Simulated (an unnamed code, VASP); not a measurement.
# Ti (Titanium): VASP beside the unnamed code, part 3 of 3

One calculation is typed for both programs; each brings its own data sets. How far apart do they land? The cell is taken from a series of runs on this material, whose earlier steps may have relaxed, scaled, displaced or heated it; both programs get it as it stands.

VASP 6.6.1 and the unnamed code.

So far: The starting structure; VASP: elastic constants, LDA, pair 1; the unnamed code: elastic constants, LDA, pair 1; Differences; VASP: elastic constants, LDA, pair 2; the unnamed code: elastic constants, LDA, pair 2.

## Step 8: unnamed code: elastic constants, LDA, pair 3

Level of this step: the unnamed code beside VASP: Kohn-Sham DFT, plane waves, LDA (unnamed code).

Elastic constants are differences of stresses under small strains, so they test the stress and the mesh. The cell compared in this pair holds 16.15 Å³, against 15.85 Å³ for the pair before.

The cell is taken from a series of runs on this material, whose earlier steps may have relaxed, scaled, displaced or heated it; both programs get it as it stands.

input.yaml

```yaml
crystal:
  lattice:
    - [-1.592221275, 1.592221275, 1.592221275]
    - [1.592221275, -1.592221275, 1.592221275]
    - [1.592221275, 1.592221275, -1.592221275]
  atoms:
    - { symbol: Ti, position: [0.0, 0.0, 0.0] }
kpoints:
  mp_grid: { grid: [16, 16, 16] }
hamiltonian:
  xc: lda
scf:
  occupations: { method: gaussian, width: 0.1 }
output:
  forces: true
  stress: true
  eigenvalues: true
elastic:
  mode: relaxed_ion
  stencil: two_point
```

Launch:

```console
$ dft run input.yaml --threads 2 --pin off --max-ram 5120MiB --backend cpu --events-out ev --progress --plain --runs-dir out
```

Numbers of over 12 decimals in the logs are rounded to 6 here.

What it wrote:

```text
[...]
Crystal: 1 atoms, lattice volume = 16.146 Å³
Basis set: ecut = 420 eV, 321 PW (Γ)
Bands: 10, of which v1, the nominal top of the filled ones, is band 6 counted from 1 (5 counted from 0)
Symmetry: 48 space group operations
[...]
k-points: 145 of 4096
[...]
2.000e-3       2.3854       -2450.2159582       6   54622    328   relax 0 steps, max|allowed force component| 0.00e0 eV/Å
[...]
δ    σ_23 (GPa)             F (eV)   n_scf  n_hpsi   n_pw
    -2.000e-3      -0.0863       -2450.2164077       7  106982    328   relax 0 steps, max|allowed force component| 0.00e0 eV/Å
     2.000e-3       0.0863       -2450.2164077       5   94231    328   relax 0 steps, max|allowed force component| 0.00e0 eV/Å
[key lines of the parts left out:]
SCF converged after 7 iterations
Free energy (F): -2450.216415 eV
Fermi energy:    13.977827 eV
P = ⅓ Tr σ = -2.1619 GPa (-21.619 kbar)
```

The job ended after 11 s (2 threads of Intel Xeon at 2.30GHz, shared host; peak memory 0.47 GiB).

## Step 9: VASP: elastic constants, LDA, pair 3

The same cell, functional (in two slightly different forms), mesh and smearing now go to VASP, with its own data sets.

INCAR

```
SYSTEM = Ti
PREC = Accurate
ENCUT = 500
EDIFF = 1E-08
NELM = 120
ISMEAR = 0
SIGMA = 0.1
LREAL = .FALSE.
ALGO = Normal
GGA = CA
NBANDS = 12
LASPH = .TRUE.
LORBIT = 11
LWAVE = .FALSE.
LCHARG = .FALSE.
ISIF = 3
IBRION = 6
NFREE = 2
POTIM = 0.015
NSW = 1
GGA_COMPAT = .FALSE.
KPAR = 2
```

POSCAR

```
Ti
1.0
   -1.5922212750      1.5922212750      1.5922212750
    1.5922212750     -1.5922212750      1.5922212750
    1.5922212750      1.5922212750     -1.5922212750
Ti
1
Direct
    0.0000000000      0.0000000000      0.0000000000
```

KPOINTS

```
Automatic mesh
0
Gamma
16 16 16
0 0 0
```

PAW data sets: Ti_sv (LDA family, release 64).

Launch:

```console
$ mpirun -np 2 vasp_std
```

What it wrote:

```text
[... set-up lines as in an earlier step ...]
 entering main loop
       N       E                     dE             d eps       ncg     rms          rms(c)
DAV:   1     0.834945657085E+02    0.83495E+02   -0.63739E+03  3496   0.117E+03
DAV:   2    -0.538332655984E+01   -0.88878E+02   -0.86419E+02  3548   0.292E+02
DAV:   3    -0.930360373054E+01   -0.39203E+01   -0.38780E+01  4752   0.627E+01
DAV:   4    -0.938906673922E+01   -0.85463E-01   -0.85276E-01  3944   0.786E+00
[...]
DAV:  12    -0.846526922232E+01    0.91700E-06   -0.19344E-06  3912   0.134E-02    0.716E-04
DAV:  13    -0.846526925211E+01   -0.29794E-07   -0.25382E-07  4096   0.515E-03    0.240E-03
DAV:  14    -0.846526924385E+01    0.82605E-08   -0.86636E-08  3640   0.379E-03
   1 F= -.84652692E+01 E0= -.84609472E+01  d E =-.864412E-02
[... from here on, the cycles between the ionic steps are left out ...]
   2 F= -.84604879E+01 E0= -.84560647E+01  d E =-.884659E-02
   3 F= -.84674845E+01 E0= -.84631290E+01  d E =-.871092E-02
   7 F= -.84674845E+01 E0= -.84631290E+01  d E =-.871092E-02
   8 F= -.84647869E+01 E0= -.84603740E+01  d E =-.882586E-02
   9 F= -.84647870E+01 E0= -.84603741E+01  d E =-.882585E-02
  10 F= -.84647868E+01 E0= -.84603739E+01  d E =-.882585E-02
  11 F= -.84647869E+01 E0= -.84603740E+01  d E =-.882584E-02
  12 F= -.84647868E+01 E0= -.84603739E+01  d E =-.882585E-02
  13 F= -.84647869E+01 E0= -.84603740E+01  d E =-.882585E-02
  14 F= -.84652677E+01 E0= -.84609457E+01  d E =-.864416E-02
  15 F= -.84652677E+01 E0= -.84609457E+01  d E =-.864418E-02
 Finite differences progress:
  Degree of freedom:   7/  7
  Displacement:        2/  2
  Total:              14/ 14
```

Hardware: 2 MPI ranks of Intel Xeon Platinum 8259CL at 2.50GHz (Skylake/Cascade Lake), shared host.

From OUTCAR (step 9):

```text
  Total       -0.2351882     -0.2351882     -0.2351882     -0.0000000      0.0000000      0.0000000
  in kB      -23.3375795    -23.3375795    -23.3375795     -0.0000000      0.0000000      0.0000000
  external PRESSURE =     -23.3375795 kB  Pullay stress =       0.0000000 kB

 POSITION                                       TOTAL-FORCE (eV/Angst)
 -----------------------------------------------------------------------------------
     -0.01500      0.00000      0.00000         0.000000     -0.000000     -0.000000
 -----------------------------------------------------------------------------------
    total drift:                               -0.000111      0.000000      0.000000

  FREE ENERGIE OF THE ION-ELECTRON SYSTEM (eV)
  ---------------------------------------------------
  free  energy   TOTEN  =        -8.4652677438 eV

  energy  without entropy=       -8.4566235607  energy(sigma->0) =       -8.46094565

[... 1 part as in an earlier step ...]

[... 2 further parts left out ...]
[key lines of the parts left out:]
E-fermi :   8.6242
```

Levels, forces or a CONTCAR printed for this step are those of its last displaced cell, not of the structure at rest.

## Step 10: Side by side

Both answers:

| quantity | unnamed code | VASP | difference |
| --- | --- | --- | --- |
| C11 (GPa) | 112.3 | 115.7 | -2.95 % |
| C22 (GPa) | 112.3 | 115.7 | -2.95 % |
| C33 (GPa) | 112.3 | 115.7 | -2.95 % |
| C12 (GPa) | 115.3 | 116.8 | -1.27 % |
| C13 (GPa) | 115.3 | 116.8 | -1.27 % |
| C23 (GPa) | 115.3 | 116.8 | -1.27 % |
| C44 (GPa) | 43.1 | 42.5 | +1.49 % |
| C55 (GPa) | 43.1 | 42.5 | +1.49 % |
| C66 (GPa) | 43.1 | 42.5 | +1.49 % |

## Step 11: What came out

```yaml
difference_in_c44_elastic_constants_lda_pair_1: -12 %
difference_in_c44_elastic_constants_lda_pair_2: 1.3 %
difference_in_c11_elastic_constants_lda_pair_3: -2.9 %
```

The difference in C44 is -12 % (elastic constants, LDA, pair 1), beyond the 5 % picked in this series as the mark of a large difference. 2 further runs of this series are not shown here. Such differences can come from data sets, numerical settings and the points named under the comparisons, not from the functional's error against experiment.

## Correction: elastic constants of a cell under stress

The cell of VASP's elastic run in step 9 isn't at equilibrium: it stands at a pressure of -2.3 GPa. IBRION = 6 differentiates the stress times the volume, which gives the slope of stress against strain only at zero stress. Otherwise the constants that change the volume, C11 to C33, come out too low in a compressed cell and too high in a stretched one, each by about the size of the stress along its axis, and VASP doesn't warn of it.

The slopes can be measured directly. The cell is stretched and compressed by 1 % along x, y and z, the atoms are relaxed in each of the six cells, and the stresses are differenced. Six more cells at 0.5 % test the step. Changes to INCAR:

```diff
-ISIF = 3
+ISIF = 2
-IBRION = 6
+IBRION = 2
-NFREE = 2
-POTIM = 0.015
-NSW = 1
+NSW = 40
+EDIFFG = -0.002
```

The first run was on 2 MPI ranks of Intel Xeon Platinum 8259CL at 2.50GHz (Skylake/Cascade Lake), shared host. The new runs used another build of VASP 6.6.1, on 2 MPI ranks of AMD EPYC (Zen 3) in a virtual machine, shared host. In GPa, with Cij and Cji averaged:

| constant | first run | from ±1 % | from ±0.5 % | unnamed code |
| --- | --- | --- | --- | --- |
| C11 | 115.7 | 111.1 | 110.8 | 112.3 |
| C12 | 116.8 | 114.2 | 114.5 | 115.3 |
| mean of the nine (Voigt bulk modulus) | 116.4 | 113.2 | 113.3 | 114.3 |

Halving the strain moves no constant by more than 0.4 GPa. On average the direct constants lie 3.2 GPa below the first ones, where the pressure alone would put them 2.3 GPa below. The unnamed code's mean less VASP's goes from -2.1 to +1.1 GPa. The shear constants weren't repeated. Relaxing the cell to zero stress before an elastic run avoids the question.

[Lines on the potential files, build, host, timing and source positions are cut from VASP's logs without a mark.]

[Logs are printed without paths, hosts, clocks, repeated set-up lines and the standing remarks that a program may print on its own settings, such as how far it seeks lower states.]

[Hosts, paths, dates, database ids (printed as entryN), source tags and the programs' standing remarks are cut or masked in the printed files.]
